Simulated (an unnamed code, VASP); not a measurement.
# C (Diamond): VASP beside the unnamed code, part 2 of 2

Aim: how closely do two programs agree when they are given the same cell, functional and k mesh? Of the first pair: The cell is a member of a volume series, scaled by 1.015 from a relaxed one, so a pressure remains. Valence electrons are named where the data sets of a main pair hold unlike numbers.

VASP 6.6.1 and the unnamed code.

So far. Step 2 (unnamed code: single point, PBEsol, volume scaled by 1.015): The run ends at a pressure of -7.56 GPa. Step 6 (unnamed code: single point, PBE, volume scaled by 0.985): The run ends at a pressure of 6.03 GPa.

## (9) What the set-up changes

Further runs change the set-up of one program: the unnamed code's method, potentials or start, or VASP's data sets, cutoff or form of LDA. The table gives the unnamed code less VASP for each quantity, since a change that brings one quantity closer may part another.

```csv
run,pressure (GPa),gap on the k mesh (eV)
as above,-0.72,0.0093
The unnamed code's all-electron LAPW method,-0.73,0.0087
```

## (10) VASP: single point, PBEsol with D3(BJ), volume scaled by 1.015

With cell and atoms fixed, the geometry can't cause a difference; cores, projectors, grids and the points listed under the comparison can. The cell compared in this pair holds 11.32 Å³, against 11.24 Å³ for the pair before.

The input asks for a relaxation, which ended at its first step since no free force or stress exceeded the threshold; so it serves as a single point.

INCAR reads:

```
SYSTEM = C
PREC = Accurate
ENCUT = 520
EDIFF = 1E-06
NELM = 100
ISMEAR = 0
SIGMA = 0.03
LREAL = .FALSE.
ALGO = Normal
GGA = PS
IVDW = 12
NBANDS = 10
LORBIT = 11
LWAVE = .FALSE.
LCHARG = .FALSE.
KPAR = 4
IBRION = 2
NSW = 30
ISIF = 4
EDIFFG = -0.01
```

POSCAR reads:

```
C
1.0
    0.0000000000      1.7821948437      1.7821948437
    1.7821948437      0.0000000000      1.7821948437
    1.7821948437      1.7821948437      0.0000000000
C
2
Direct
    0.7500000000      0.7500000000      0.7500000000
    0.5000000000      0.5000000000      0.5000000000
```

KPOINTS reads:

```
Automatic mesh
0
Gamma
10 10 10
0 0 0
```

PAW data sets: C (PBE family, release 64).

On the command line:

```bash
mpirun -np 4 vasp_std
```

Numbers of over 12 decimals in the logs are rounded to 6 here.

Log:

```text
[banner, memory and clock lines left out]
running    4 mpi-ranks, on    1 nodes
[...]
[... a notice as in an earlier step ...]

 LDA part: xc-table for (Slater+PW92), standard interpolation
 POSCAR, INCAR and KPOINTS ok, starting setup
[...]
entering main loop
       N       E                     dE             d eps       ncg     rms          rms(c)
DAV:   1    -0.265610438954E+01   -0.26561E+01   -0.50342E+03   998   0.778E+02
DAV:   2    -0.196555042208E+02   -0.16999E+02   -0.16642E+02  1270   0.123E+02
DAV:   3    -0.199155413005E+02   -0.26004E+00   -0.25980E+00  1106   0.122E+01
DAV:   4    -0.199159705993E+02   -0.42930E-03   -0.42928E-03  1010   0.596E-01
[...]
DAV:   9    -0.192491800293E+02   -0.15630E-04   -0.16145E-05  1142   0.382E-02    0.206E-02
DAV:  10    -0.192491877600E+02   -0.77306E-05   -0.34167E-06   988   0.177E-02    0.425E-03
DAV:  11    -0.192491876149E+02    0.14508E-06   -0.65298E-08   538   0.247E-03
   1 F= -.19508911E+02 E0= -.19508911E+02  d E =-.195089E+02
[...]
reached required accuracy - stopping structural energy minimisation
```

Hardware: 4 MPI ranks of Intel Xeon Platinum 8259CL at 2.50GHz (Skylake/Cascade Lake), shared host.

OUTCAR, selected parts (step 10):

```text
 Edisp (eV)   -0.25972

  Total      -0.46767    -0.46767    -0.46767    -0.00000    -0.00000     0.00000
  in kB     -66.18492   -66.18492   -66.18492    -0.00000    -0.00000     0.00000
  external pressure =      -66.18 kB  Pullay stress =        0.00 kB

 POSITION                                       TOTAL-FORCE (eV/Angst)
 -----------------------------------------------------------------------------------
      2.67329      2.67329      2.67329         0.000000      0.000000      0.000000
      1.78219      1.78219      1.78219        -0.000000     -0.000000     -0.000000
 -----------------------------------------------------------------------------------
    total drift:                                0.000000     -0.000000      0.000000

  FREE ENERGIE OF THE ION-ELECTRON SYSTEM (eV)
  ---------------------------------------------------
  free  energy   TOTEN  =       -19.5089112244 eV

  energy  without entropy=      -19.5089112244  energy(sigma->0) =      -19.50891122

[... 2 parts as in an earlier step ...]

[... 2 further parts left out ...]
[key lines of the parts left out:]
E-fermi :   9.9241
```

## (11) the unnamed code: single point, PBEsol with D3(BJ), volume scaled by 1.015

The same cell, functional, mesh and smearing now go to the unnamed code, which takes its cutoff from its data sets.

The cell is a member of a volume series, scaled by 1.015 from a relaxed one, so a pressure remains.

input.yaml reads:

```yaml
crystal:
  lattice:
    - [0.0, 1.78219484, 1.78219484]
    - [1.78219484, 0.0, 1.78219484]
    - [1.78219484, 1.78219484, 0.0]
  atoms:
    - { symbol: C, position: [0.75, 0.75, 0.75] }
    - { symbol: C, position: [0.5, 0.5, 0.5] }
hamiltonian:
  xc: pbesol
  pseudopotentials: { kind: paw }
  dispersion: d3bj
kpoints:
  mp_grid: { grid: [10, 10, 10] }
scf:
  occupations: { method: gaussian, width: 0.03 }
  n_extra_bands: 4
output:
  forces: true
  stress: true
  eigenvalues: true
  write_density: true
  write_potential: true
  elf: true
  volumetric_format: npy
```

On the command line:

```bash
dft run input.yaml --threads 2 --pin off --max-ram 4608MiB --backend cpu --events-out ev --progress --plain --runs-dir out
```

Log:

```text
[...]
Crystal: 2 atoms, lattice volume = 11.321 Å³
Basis set: ecut = 420 eV, 229 PW (Γ), exchange–correlation on 36×36×36 points (8 copies of the dense FFT grid, shifted against one another)
Bands: 8, of which v1, the nominal top of the filled ones, is band 4 counted from 1 (3 counted from 0)
Symmetry: 48 space group operations
[...]
k-points: 47 of 1000
[...]
Free energy (F): -493.594393 eV
[...]
Internal energy: -493.594393 eV  (E = F + TS)
E sigma→0 (E₀):  -493.594393 eV
Fermi energy:    15.348851 eV
[...]
--- Stress (GPa, compression-positive) ---
       -7.684018       0.000000      -0.000000
        0.000000      -7.684018       0.000000
       -0.000000      -0.000000      -7.684018
  P = ⅓ Tr σ = -7.6840 GPa (-76.840 kbar)
--- Band table (eV; the first three rows and the last of 47) ---
[...]
[key lines of the parts left out:]
SCF converged after 6 iterations
```

Wall time 0.56 s (2 threads of Arm Neoverse V2, shared host); peak memory 0.24 GiB; 0.6 s of CPU time.

The run ends at a pressure of -7.68 GPa.

## (12) Comparison

Both answers:

| quantity | unnamed code | VASP | difference |
| --- | --- | --- | --- |
| pressure (GPa) | -7.68 | -6.62 | -1.07 |
| pressure without the unnamed code's Pulay correction (GPa) | -8.71 | -6.62 | -2.10 |
| gap on the k mesh (eV) | 4.046 | 4.040 | +0.007 |

A gap on the mesh is an upper bound, since the band edges may lie between its points. The unnamed code's pressure holds a Pulay correction of 1.03 GPa; VASP's holds none.

## (13) Further runs

Further runs change the set-up of one program: the unnamed code's method, potentials or start, or VASP's data sets, cutoff or form of LDA. The table gives the unnamed code less VASP for each quantity, since a change that brings one quantity closer may part another.

```
                                        run  pressure (GPa)  gap on the k mesh (eV)  pressure without the unnamed code's Pulay correction (GPa)
                                   as above            -1.1                  0.0068                                              -2.1
                       cores kept as stored           -0.87                  0.0069                                              -1.9
         unnamed's all-electron LAPW method            -1.0                  0.0056
   unnamed's larger PAW set (cutoff 800 eV)           -0.96                  0.0052                                              -1.1
norm-conserving potentials (cutoff 1116 eV)            0.71                   0.043                                              0.51
```

Wall times of the further runs, in the table's order: the unnamed code 0.38 s, the unnamed code 2.2 s, the unnamed code 0.8 s and the unnamed code 0.62 s, on 2 threads of Arm Neoverse V2, shared host.

## (14) What came out

```json
{
  "difference in pressure (single point, PBEsol, volume scaled by 1.015)": "-1.0 GPa",
  "difference in gap on the k mesh (single point, PBE, volume scaled by 0.985)": "0.0093 eV",
  "difference in pressure (single point, PBE, volume scaled by 0.985)": "-0.72 GPa",
  "difference in pressure (single point, PBEsol with D3(BJ), volume scaled by 1.015)": "-1.1 GPa"
}
```

In words: The difference in pressure is -1.1 GPa (single point, PBEsol with D3(BJ), volume scaled by 1.015), beyond the 1 GPa picked in this series as the mark of a large difference. Single point, PBEsol, volume scaled by 1.015, the unnamed code's larger PAW set (cutoff 800 eV): the difference in pressure without the unnamed code's Pulay correction goes from -2.1 to -1.1 GPa. Single point, PBEsol, volume scaled by 1.015, norm-conserving potentials (cutoff 1116 eV): the difference in pressure goes from -1.0 to 0.71 GPa; the difference in gap on the k mesh goes from 0.0054 to 0.042 eV; the difference in pressure without the unnamed code's Pulay correction goes from -2.1 to 0.50 GPa. For single point, PBE, volume scaled by 0.985, no further run moves any of the tabulated differences by more than a quarter of its size. Single point, PBEsol with D3(BJ), volume scaled by 1.015, the unnamed code's larger PAW set (cutoff 800 eV): the difference in pressure without the unnamed code's Pulay correction goes from -2.1 to -1.1 GPa. Single point, PBEsol with D3(BJ), volume scaled by 1.015, norm-conserving potentials (cutoff 1116 eV): the difference in pressure goes from -1.1 to 0.71 GPa; the difference in gap on the k mesh goes from 0.0068 to 0.043 eV; the difference in pressure without the unnamed code's Pulay correction goes from -2.1 to 0.51 GPa. 4 further pairs of this series are not shown here. How closely two codes agree says nothing of how well the functional describes the real material.

[Lines on the potential files, build, host, timing and source positions are cut from VASP's logs without a mark.]

[Logs are printed without paths, hosts, clocks, repeated set-up lines and the standing remarks that a program may print on its own settings, such as how far it seeks lower states.]

[Hosts, paths, dates, database ids (printed as entryN), source tags and the programs' standing remarks are cut or masked in the printed files.]

[VASP runs that did not converge can be left out without a line of their own.]
